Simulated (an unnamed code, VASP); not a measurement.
**PtSe2: VASP beside the unnamed code**

Aim: how closely do two programs agree when they are given the same cell, functional and k mesh? The cell is taken from a series of runs on this material, whose earlier steps may have relaxed, scaled, displaced or heated it; both programs get it as it stands.

Method: plane waves, with VASP 6.6.1 beside it; PBE, in the unnamed code.

## (1) The starting structure

The cell holds 3 atoms: 1 Pt and 2 Se. Cell: a = 3.599 Å, b = 3.627 Å, c = 30.460 Å, α = 90.0°, β = 90.0°, γ = 119.8°. Vacuum lies along c.

## (2) VASP: zone-centre phonons, PBE

Second derivatives magnify differences that forces hide, and they need a tight electronic threshold.

Lines of VASP's logs that name or quote its potential files are left out.

File INCAR:

```
SYSTEM = PtSe2
PREC = Accurate
ENCUT = 500
EDIFF = 1E-08
NELM = 120
ISMEAR = 1
SIGMA = 0.2
LREAL = .FALSE.
ALGO = Normal
GGA = PE
NBANDS = 17
LASPH = .TRUE.
LORBIT = 11
LWAVE = .FALSE.
LCHARG = .FALSE.
ISIF = 2
LDIPOL = .TRUE.
IDIPOL = 3
DIPOL = 0.5 0.5 0.328
LVHAR = .TRUE.
IBRION = 8
GGA_COMPAT = .FALSE.
NELMDL = -8
KPAR = 2
```

File POSCAR:

```
PtSe2
1.0
    3.5992957532      0.0000000000      0.0000000000
   -1.7996478766      3.1485672303      0.0000000000
    0.0000000000      0.0000000000     30.4600000000
Pt Se
1 2
Direct
    0.3351019963      0.6702039927      0.3282994091
    0.6657823352      0.3315646703      0.3770207581
    0.6657823352      0.3315646703      0.2795780600
```

File KPOINTS:

```
Automatic mesh
0
Gamma
15 15 1
0 0 0
```

Potentials, in the order of the species: Pt and Se (PBE family, release 64).

Started as:

```sh
> mpirun -np 2 vasp_std
```

Numbers of over 12 decimals in the logs are rounded to 6 here.

The log of the run:

```text
[banner, memory and clock lines left out]
running    2 mpi-ranks, on    1 nodes
 distrk:  each k-point on    1 cores,    2 groups
 distr:  one band on    1 cores,    1 groups

 POSCAR found type information on POSCAR PtSe
 POSCAR found :  2 types and       3 ions
 LDA part: xc-table for (Slater+PW92), standard interpolation
 POSCAR, INCAR and KPOINTS ok, starting setup
 FFT: planning ... GRIDC
 FFT: planning ... GRID_SOFT
 FFT: planning ... GRID
 WAVECAR not read
 entering main loop
       N       E                     dE             d eps       ncg     rms          rms(c)
DAV:   1     0.171852557251E+03    0.17185E+03   -0.67111E+03  2176   0.879E+02
DAV:   2     0.581278957032E+01   -0.16604E+03   -0.15903E+03  3661   0.156E+02
DAV:   3    -0.131849810402E+02   -0.18998E+02   -0.18799E+02  2744   0.670E+01
DAV:   4    -0.135064707121E+02   -0.32149E+00   -0.31950E+00  2845   0.103E+01
DAV:   5    -0.135117430721E+02   -0.52724E-02   -0.52697E-02  3076   0.127E+00
DAV:   6    -0.135118775604E+02   -0.13449E-03   -0.13449E-03  3057   0.184E-01
DAV:   7    -0.135118826577E+02   -0.50973E-05   -0.50973E-05  3280   0.291E-02
DAV:   8    -0.135118827335E+02   -0.75821E-07   -0.75746E-07  3079   0.263E-03    0.127E+01
DAV:   9    -0.131582326728E+02    0.35365E+00   -0.45082E+00  2922   0.162E+01    0.832E+00
DAV:  10    -0.130579612514E+02    0.10027E+00   -0.19494E+00  2669   0.130E+01    0.352E+00
DAV:  11    -0.129323382395E+02    0.12562E+00   -0.36718E-01  2636   0.517E+00    0.402E-01
DAV:  12    -0.129323577112E+02   -0.19472E-04   -0.26976E-02  2852   0.112E+00    0.206E-01
DAV:  13    -0.129322809970E+02    0.76714E-04   -0.94752E-04  2884   0.217E-01    0.114E-01
DAV:  14    -0.129322521084E+02    0.28889E-04   -0.10718E-04  2854   0.687E-02    0.429E-02
[...]
DAV:  23    -0.129323319060E+02   -0.13583E-05   -0.30385E-08  2253   0.448E-04    0.293E-04
DAV:  24    -0.129323324390E+02   -0.53302E-06   -0.14334E-08  2149   0.272E-04    0.998E-05
DAV:  25    -0.129323326526E+02   -0.21358E-06   -0.18901E-09  2286   0.190E-04    0.728E-05
DAV:  26    -0.129323328162E+02   -0.16365E-06   -0.13046E-09  2251   0.148E-04    0.683E-05
DAV:  27    -0.129323328780E+02   -0.61734E-07    0.60393E-10  2273   0.503E-05    0.145E-05
DAV:  28    -0.129323329145E+02   -0.36525E-07    0.61990E-10  2233   0.698E-05    0.331E-05
DAV:  29    -0.129323329291E+02   -0.14655E-07    0.75748E-10  2185   0.394E-05    0.410E-06
DAV:  30    -0.129323329347E+02   -0.55575E-08    0.81841E-10  1874   0.149E-05
   1 F= -.12932333E+02 E0= -.12933071E+02  d E =0.221569E-02
 Linear response reoptimize wavefunctions to high precision
DAV:   1    -0.129323329367E+02   -0.19936E-08    0.83595E-10  1971   0.803E-06
DAV:   2    -0.129323329367E+02    0.45475E-11    0.84221E-10  2314   0.186E-06
 Linear response DOF=           6
 Linear response progress:
  Degree of freedom:   1/  6
       N       E                     dE             d eps       ncg     rms          rms(c)
RMM:   1    -0.256886106005E+00   -0.25689E+00   -0.27718E-01  6938   0.326E+00
RMM:   2    -0.251597829715E+00    0.52883E-02   -0.71107E-03  5971   0.486E-01    0.181E-01
RMM:   3    -0.251620616971E+00   -0.22787E-04   -0.36369E-04  5816   0.113E-01    0.110E-01
RMM:   4    -0.252233183556E+00   -0.61257E-03   -0.53218E-04  6174   0.127E-01    0.224E-02
RMM:   5    -0.252202523995E+00    0.30660E-04   -0.30292E-05  6159   0.345E-02    0.869E-03
RMM:   6    -0.252199663006E+00    0.28610E-05   -0.44205E-06  6361   0.118E-02    0.168E-03
RMM:   7    -0.252187539267E+00    0.12124E-04   -0.67540E-07  6571   0.516E-03    0.969E-04
RMM:   8    -0.252180616891E+00    0.69224E-05   -0.39554E-08  6711   0.121E-03    0.430E-04
RMM:   9    -0.252177475036E+00    0.31419E-05    0.25660E-07  6751   0.685E-04    0.941E-05
RMM:  10    -0.252176695515E+00    0.77952E-06    0.88084E-07  6756   0.226E-04    0.208E-05
RMM:  11    -0.252176930156E+00   -0.23464E-06   -0.20123E-07  7111   0.737E-05    0.201E-05
RMM:  12    -0.252177159202E+00   -0.22905E-06   -0.15727E-07  6718   0.485E-05    0.373E-06
RMM:  13    -0.252177249278E+00   -0.90075E-07    0.61056E-08  7036   0.256E-05    0.213E-06
RMM:  14    -0.252177225337E+00    0.23941E-07    0.11981E-08  6461   0.178E-05    0.820E-07
RMM:  15    -0.252177224171E+00    0.11662E-08   -0.15306E-09  6127   0.170E-05    0.164E-07
 first order change of Fermi-energy  -0.65645E-03
 force on displaced ion       1 direction 1 :  -4.067  -0.074   0.000
 Linear response progress:
  Degree of freedom:   2/  6
       N       E                     dE             d eps       ncg     rms          rms(c)
RMM:   1    -0.256858676282E+00   -0.25686E+00   -0.27635E-01  3946   0.326E+00
RMM:   2    -0.251690772245E+00    0.51679E-02   -0.71529E-03  3375   0.486E-01    0.182E-01
RMM:   3    -0.251739246510E+00   -0.48474E-04   -0.34702E-04  3320   0.111E-01    0.111E-01
RMM:   4    -0.252369895863E+00   -0.63065E-03   -0.51092E-04  3578   0.126E-01    0.221E-02
RMM:   5    -0.252339093514E+00    0.30802E-04   -0.30255E-05  3564   0.334E-02    0.915E-03
RMM:   6    -0.252331949428E+00    0.71441E-05   -0.48638E-06  3719   0.137E-02    0.318E-03
RMM:   7    -0.252328051785E+00    0.38976E-05   -0.13111E-06  3712   0.491E-03    0.958E-04
RMM:   8    -0.252316842253E+00    0.11210E-04   -0.15466E-07  3809   0.227E-03    0.537E-04
[...]
RMM:   8    -0.276669898861E+00   -0.13778E-04   -0.11902E-06  3843   0.413E-03    0.313E-03
RMM:   9    -0.276724489995E+00   -0.54591E-04   -0.72743E-06  3798   0.853E-03    0.125E-03
RMM:  10    -0.276737464042E+00   -0.12974E-04   -0.26550E-07  3924   0.262E-03    0.761E-04
RMM:  11    -0.276752554937E+00   -0.15091E-04    0.33378E-06  3841   0.220E-03    0.474E-04
RMM:  12    -0.276759001831E+00   -0.64469E-05    0.14724E-05  4037   0.100E-03    0.309E-04
RMM:  13    -0.276766629583E+00   -0.76278E-05    0.27906E-06  3999   0.150E-03    0.136E-04
RMM:  14    -0.276766027142E+00    0.60244E-06    0.94091E-07  4111   0.476E-04    0.105E-04
RMM:  15    -0.276764033461E+00    0.19937E-05    0.10449E-06  4205   0.550E-04    0.659E-05
RMM:  16    -0.276762909359E+00    0.11241E-05    0.61611E-07  4062   0.225E-04    0.504E-05
RMM:  17    -0.276761366862E+00    0.15425E-05   -0.27115E-07  4161   0.196E-04    0.218E-05
RMM:  18    -0.276760703069E+00    0.66379E-06    0.23303E-07  4012   0.742E-05    0.793E-06
RMM:  19    -0.276760351348E+00    0.35172E-06   -0.19679E-07  4017   0.568E-05    0.452E-06
RMM:  20    -0.276760302461E+00    0.48887E-07    0.75879E-08  3969   0.320E-05    0.113E-06
RMM:  21    -0.276760304060E+00   -0.15992E-08   -0.27719E-09  3597   0.199E-05    0.928E-07
 first order change of Fermi-energy   0.30970E+00
 force on displaced ion       1 direction 3 :  -0.000   0.002  -4.420
 Linear response progress:
  Degree of freedom:   4/  6
       N       E                     dE             d eps       ncg     rms          rms(c)
RMM:   1    -0.739200848231E-01   -0.73920E-01    0.50312E-02  9268   0.148E+00
RMM:   2    -0.731217771955E-01    0.79831E-03   -0.21262E-03  5917   0.234E-01    0.917E-02
RMM:   3    -0.730702504640E-01    0.51527E-04   -0.93488E-05  6266   0.522E-02    0.527E-02
RMM:   4    -0.730783638620E-01   -0.81134E-05   -0.30420E-05  6656   0.336E-02    0.794E-03
RMM:   5    -0.730880172795E-01   -0.96534E-05   -0.38944E-06  6887   0.839E-03    0.491E-03
RMM:   6    -0.730882613258E-01   -0.24405E-06    0.35518E-07  6842   0.421E-03    0.128E-03
RMM:   7    -0.730881158509E-01    0.14547E-06    0.18294E-08  6892   0.154E-03    0.416E-04
RMM:   8    -0.730876386732E-01    0.47718E-06    0.56158E-07  7008   0.528E-04    0.121E-04
RMM:   9    -0.730876336314E-01    0.50418E-08    0.98928E-08  6986   0.175E-04    0.558E-05
 first order change of Fermi-energy   0.23850E-03
 force on displaced ion       2 direction 1 :  -2.572  -0.022  -0.011
 Linear response progress:
  Degree of freedom:   5/  6
       N       E                     dE             d eps       ncg     rms          rms(c)
RMM:   1    -0.742702673137E-01   -0.74270E-01    0.50795E-02  5201   0.148E+00
RMM:   2    -0.733936831423E-01    0.87658E-03   -0.21792E-03  3354   0.239E-01    0.948E-02
RMM:   3    -0.733504889519E-01    0.43194E-04   -0.10200E-04  3664   0.545E-02    0.545E-02
RMM:   4    -0.733800998191E-01   -0.29611E-04   -0.56465E-05  3896   0.376E-02    0.193E-02
RMM:   5    -0.733712458600E-01    0.88540E-05   -0.17598E-05  3874   0.164E-02    0.613E-03
RMM:   6    -0.733772691773E-01   -0.60233E-05   -0.35146E-09  3838   0.569E-03    0.142E-03
RMM:   7    -0.733768350959E-01    0.43408E-06   -0.27182E-08  3918   0.188E-03    0.613E-04
RMM:   8    -0.733764358248E-01    0.39927E-06   -0.53709E-08  3888   0.736E-04    0.329E-04
RMM:   9    -0.733759384385E-01    0.49739E-06    0.10367E-08  3884   0.436E-04    0.676E-05
RMM:  10    -0.733759520418E-01   -0.13603E-07    0.53062E-09  3948   0.104E-04    0.315E-05
RMM:  11    -0.733759838196E-01   -0.31778E-07    0.15482E-08  3918   0.737E-05    0.109E-05
RMM:  12    -0.733760008130E-01   -0.16993E-07    0.33366E-08  3924   0.367E-05    0.724E-06
RMM:  13    -0.733760164652E-01   -0.15652E-07    0.23010E-08  3929   0.454E-05    0.401E-06
RMM:  14    -0.733760055483E-01    0.10917E-07    0.31460E-08  4116   0.309E-05    0.214E-06
RMM:  15    -0.733760034596E-01    0.20887E-08    0.36974E-09  3830   0.224E-05    0.140E-06
 first order change of Fermi-energy   0.16659E-01
 force on displaced ion       2 direction 2 :   0.000  -2.606  -0.103
 Linear response progress:
  Degree of freedom:   6/  6
       N       E                     dE             d eps       ncg     rms          rms(c)
RMM:   1    -0.118210474657E+00   -0.11821E+00    0.10578E-01  5951   0.162E+00
RMM:   2    -0.114445439356E+00    0.37650E-02   -0.46020E-03  3793   0.444E-01    0.327E-01
RMM:   3    -0.118192503527E+00   -0.37471E-02   -0.25877E-02  4061   0.546E-01    0.437E-01
RMM:   4    -0.108519458632E+00    0.96730E-02   -0.60097E-03  3904   0.293E-01    0.110E-01
RMM:   5    -0.108452490063E+00    0.66969E-04   -0.37162E-04  3839   0.852E-02    0.221E-02
RMM:   6    -0.108577336795E+00   -0.12485E-03   -0.10454E-05  3885   0.155E-02    0.980E-03
RMM:   7    -0.108666669703E+00   -0.89333E-04   -0.46821E-06  3884   0.110E-02    0.543E-03
RMM:   8    -0.108706900822E+00   -0.40231E-04   -0.10471E-06  3909   0.518E-03    0.208E-03
RMM:   9    -0.108743150135E+00   -0.36249E-04   -0.65544E-07  3858   0.269E-03    0.128E-03
RMM:  10    -0.108796004124E+00   -0.52854E-04   -0.16216E-06  3833   0.374E-03    0.636E-04
RMM:  11    -0.108821635828E+00   -0.25632E-04    0.37941E-07  3820   0.194E-03    0.290E-04
RMM:  12    -0.108826261734E+00   -0.46259E-05    0.19402E-06  4010   0.673E-04    0.182E-04
RMM:  13    -0.108830349335E+00   -0.40876E-05   -0.53549E-07  4061   0.965E-04    0.937E-05
RMM:  14    -0.108830191865E+00    0.15747E-06   -0.15225E-06  4133   0.395E-04    0.596E-05
[...]
RMM:  18    -0.108827275310E+00    0.47391E-06   -0.68356E-08  4072   0.601E-05    0.591E-06
RMM:  19    -0.108827068528E+00    0.20678E-06   -0.10552E-07  4007   0.421E-05    0.232E-06
RMM:  20    -0.108827055183E+00    0.13346E-07   -0.10993E-08  3760   0.296E-05    0.125E-06
RMM:  21    -0.108827081542E+00   -0.26359E-07   -0.23190E-08  3625   0.216E-05    0.934E-07
RMM:  22    -0.108827139001E+00   -0.57459E-07    0.18852E-10  3624   0.200E-05    0.714E-07
RMM:  23    -0.108827200185E+00   -0.61184E-07   -0.17368E-09  3613   0.188E-05    0.396E-07
RMM:  24    -0.108827233548E+00   -0.33363E-07    0.11127E-09  3346   0.181E-05    0.192E-07
RMM:  25    -0.108827247266E+00   -0.13718E-07    0.31178E-09  3327   0.180E-05    0.930E-08
 first order change of Fermi-energy  -0.61712E+00
 force on displaced ion       2 direction 3 :   0.000  -0.044  -7.412
 Linear response finished
```

Hardware: 2 MPI ranks of AMD EPYC 9R45 (Zen 5), shared host.

Parts of OUTCAR (step 2):

```text
ion  position               nearest neighbor table
   1  0.335  0.670  0.328-   2 2.56   3 2.56   2 2.56   2 2.56   3 2.56   3 2.56
   2  0.666  0.332  0.377-   1 2.56   1 2.56   1 2.56
   3  0.666  0.332  0.280-   1 2.56   1 2.56   1 2.56

  LATTYP: Found a base centered orthorhombic cell.
 ALAT       =     3.5992957532
 B/A-ratio  =     1.7495462703
 C/A-ratio  =     8.4627666323

 Subroutine GETGRP returns: Found  4 space group operations
 (whereof  2 operations were pure point group operations)

The static configuration has the point symmetry C_1h.
 The point group associated with its full space group is C_2v.

 Found     64 irreducible k-points:

   k-points           NKPTS =     64   k-points in BZ     NKDIM =     64   number of bands    NBANDS=     17

   dimension x,y,z NGX =    28 NGY =   28 NGZ =  224
   dimension x,y,z NGXF=    56 NGYF=   56 NGZF=  448

   ENCUT  =  500.0 eV  36.75 Ry    6.06 a.u.   6.56  6.61 55.54*2*pi/ulx,y,z

   NELECT =      22.0000    total number of electrons

 k-points in reciprocal lattice and weights: Automatic mesh
   0.00000000  0.00000000  0.00000000       0.004
   0.06666667 -0.00000000  0.00000000       0.018
   0.13333333 -0.00000000  0.00000000       0.018
   0.20000000 -0.00000000  0.00000000       0.018
   0.26666667 -0.00000000  0.00000000       0.018
   0.33333333 -0.00000000  0.00000000       0.018
   0.40000000 -0.00000000  0.00000000       0.018
   0.46666667 -0.00000000  0.00000000       0.018
   0.00000000  0.06666667  0.00000000       0.009
[...]
0.00000000  0.46666667  0.00000000       0.009
   0.06666667  0.46666667  0.00000000       0.009

 dipolmoment           0.000000      0.000000      0.000000 electrons x Angstroem

 average (electrostatic) potential at core
       1 -77.3464       2 -62.0825       3 -62.0825

  Total        0.2633810      0.1238610     -0.0107193      0.0000000      0.0000000      0.0000000
  in kB        1.2224601      0.5748900     -0.0497527      0.0000000      0.0000000      0.0000000
  external PRESSURE =       0.5825325 kB  Pullay stress =       0.0000000 kB

  energy-cutoff  :      500.00
  volume of cell :      345.19
      direct lattice vectors                 reciprocal lattice vectors
     3.599295753  0.000000000  0.000000000     0.277832128  0.158802390  0.000000000
    -1.799647877  3.148567230  0.000000000     0.000000000  0.317604779  0.000000000
     0.000000000  0.000000000 30.460000000     0.000000000  0.000000000  0.032829941

 POSITION                                       TOTAL-FORCE (eV/Angst)
 -----------------------------------------------------------------------------------
     -0.00000      2.11018     10.00000        -0.000000     -0.001168      0.000000
      1.79965      1.04395     11.48405         0.000000      0.000584      0.000838
      1.79965      1.04395      8.51595         0.000000      0.000584     -0.000838
 -----------------------------------------------------------------------------------
    total drift:                               -0.000000     -0.000138      0.000003

 Eigenvectors and eigenvalues of the dynamical matrix
 ----------------------------------------------------

   1 f  =    5.814280 THz    36.532200 2PiTHz  193.943512 cm-1    24.045920 meV
             X         Y         Z           dx          dy          dz
     -0.000000  2.110182 10.000000     0.000000   -0.007952    0.000000
      1.799648  1.043954 11.484052     0.000000    0.006411   -0.707055
      1.799648  1.043954  8.515948    -0.000000    0.006411    0.707055

   2 f  =    4.246650 THz    26.682491 2PiTHz  141.653006 cm-1    17.562727 meV
             X         Y         Z           dx          dy          dz
     -0.000000  2.110182 10.000000     0.000000   -0.000000    0.563443
      1.799648  1.043954 11.484052     0.000000   -0.080109   -0.578661
      1.799648  1.043954  8.515948    -0.000000    0.080109   -0.578661

   3 f  =    3.374409 THz    21.202034 2PiTHz  112.558155 cm-1    13.955426 meV
             X         Y         Z           dx          dy          dz
     -0.000000  2.110182 10.000000    -0.668925    0.000000   -0.000000
      1.799648  1.043954 11.484052     0.525614   -0.000000   -0.000000
      1.799648  1.043954  8.515948     0.525614   -0.000000   -0.000000

   4 f  =    3.346405 THz    21.026085 2PiTHz  111.624066 cm-1    13.839614 meV
             X         Y         Z           dx          dy          dz
     -0.000000  2.110182 10.000000     0.000000    0.668602    0.000000
      1.799648  1.043954 11.484052    -0.000000   -0.525750   -0.008526
      1.799648  1.043954  8.515948    -0.000000   -0.525750    0.008526

   5 f  =    3.136622 THz    19.707975 2PiTHz  104.626435 cm-1    12.972019 meV
             X         Y         Z           dx          dy          dz
     -0.000000  2.110182 10.000000     0.000000    0.000000    0.050000
      1.799648  1.043954 11.484052    -0.000000    0.702449   -0.072904
      1.799648  1.043954  8.515948     0.000000   -0.702449   -0.072904

   6 f  =    3.103084 THz    19.497254 2PiTHz  103.507752 cm-1    12.833320 meV
             X         Y         Z           dx          dy          dz
     -0.000000  2.110182 10.000000    -0.000000   -0.000000   -0.000000
      1.799648  1.043954 11.484052    -0.707107   -0.000000    0.000000
      1.799648  1.043954  8.515948     0.707107    0.000000    0.000000

   7 f/i=    0.000322 THz     0.002025 2PiTHz    0.010748 cm-1     0.001333 meV
             X         Y         Z           dx          dy          dz
     -0.000000  2.110182 10.000000     0.743330    0.000000   -0.000000
      1.799648  1.043954 11.484052     0.473001    0.000000    0.000000
      1.799648  1.043954  8.515948     0.473001    0.000000   -0.000000

   8 f/i=    0.001274 THz     0.008007 2PiTHz    0.042510 cm-1     0.005271 meV
             X         Y         Z           dx          dy          dz
     -0.000000  2.110182 10.000000    -0.000000    0.743578   -0.000000
      1.799648  1.043954 11.484052    -0.000000    0.472806    0.000106
      1.799648  1.043954  8.515948    -0.000000    0.472806   -0.000106

   9 f/i=    0.559641 THz     3.516327 2PiTHz   18.667607 cm-1     2.314487 meV
             X         Y         Z           dx          dy          dz
     -0.000000  2.110182 10.000000    -0.000000    0.000000    0.824641
      1.799648  1.043954 11.484052    -0.000000    0.012145    0.399796
      1.799648  1.043954  8.515948     0.000000   -0.012145    0.399796

 ELASTIC MODULI CONTR FROM IONIC RELAXATION (kBar)
 Direction    XX          YY          ZZ          XY          YZ          ZX
 --------------------------------------------------------------------------------
 XX        -167.3585    -85.0772   -173.2729      0.0000      0.0000      0.0000
 YY         -85.0772   -187.3605   -180.8789     -0.0000     -0.0000      0.0000
 ZZ        -173.2729   -180.8789   -239.1483      0.0000     -0.0000      0.0000
 XY           0.0000     -0.0000      0.0000    -42.7160     -0.0000     -0.0000
 YZ           0.0000     -0.0000     -0.0000     -0.0000    -60.9855      0.0000
 ZX           0.0000      0.0000      0.0000     -0.0000      0.0000    -61.5448
 --------------------------------------------------------------------------------

 vacuum level on the upper side and lower side of the slab         1.957         1.957
```

Energies printed during the response cycles are not total energies of the cell.

## Rerun: the dipole correction in a response run

The input of VASP's phonon run in step 2 combines linear response (IBRION = 8) with the dipole correction (LDIPOL). VASP doesn't warn of that, but in this version the combination can spoil the modes that move atoms along the normal. The modes show it: a free slab can be moved in any direction at no cost, so three of them must be zero, yet only two lie within 10 cm⁻¹ of zero.

The rerun leaves the dipole correction out. Changes to INCAR:

```diff
-LDIPOL = .TRUE.
-IDIPOL = 3
-DIPOL = 0.5 0.5 0.328
-LVHAR = .TRUE.
-KPAR = 2
+KPAR = 8
```

KPAR shares the k points among the ranks. Before and after:

| run | LDIPOL |
| --- | --- |
| first run | on |
| rerun | off |
| finite displacements | on |

The modes in cm⁻¹, with imaginary ones negative and each column sorted, so that a row need not be the same vibration throughout:

| no. | first run | rerun | finite displacements |
| --- | --- | --- | --- |
| 1 | -18.7 | -0.1 | -0.1 |
| 2 | 0.0 | 0.0 | -0.1 |
| 3 | 0.0 | 0.0 | 0.0 |
| 4 | 103.5 | 103.5 | 103.2 |
| 5 | 104.6 | 104.5 | 103.8 |
| 6 | 111.6 | 111.6 | 111.8 |
| 7 | 112.6 | 112.6 | 112.7 |
| 8 | 141.7 | 136.7 | 132.9 |
| 9 | 193.9 | 193.5 | 193.5 |

Finite displacements (IBRION = 6) are an independent check, and do work with the dipole correction. Row by row, the rerun and that check differ by at most 3.8 cm⁻¹. The first run was on 2 MPI ranks of AMD EPYC 9R45 (Zen 5), shared host. The new runs used another build of VASP 6.6.1, on 8 MPI ranks of AMD EPYC (Zen 3) in a virtual machine, shared host.

Row by row, the first run and the rerun differ most at no. 1 (-18.7 against -0.1 cm⁻¹). The new values replace the first ones. The other numbers above are still those of the first settings.

(Continued in part 2 of 2.)

[Lines on the potential files, build, host, timing and source positions are cut from VASP's logs without a mark.]

[Logs are printed without paths, hosts, clocks, repeated set-up lines and the standing remarks that a program may print on its own settings, such as how far it seeks lower states.]

[Hosts, paths, dates, database ids (printed as entryN), source tags and the programs' standing remarks are cut or masked in the printed files.]

[VASP runs that did not converge can be left out without a line of their own.]
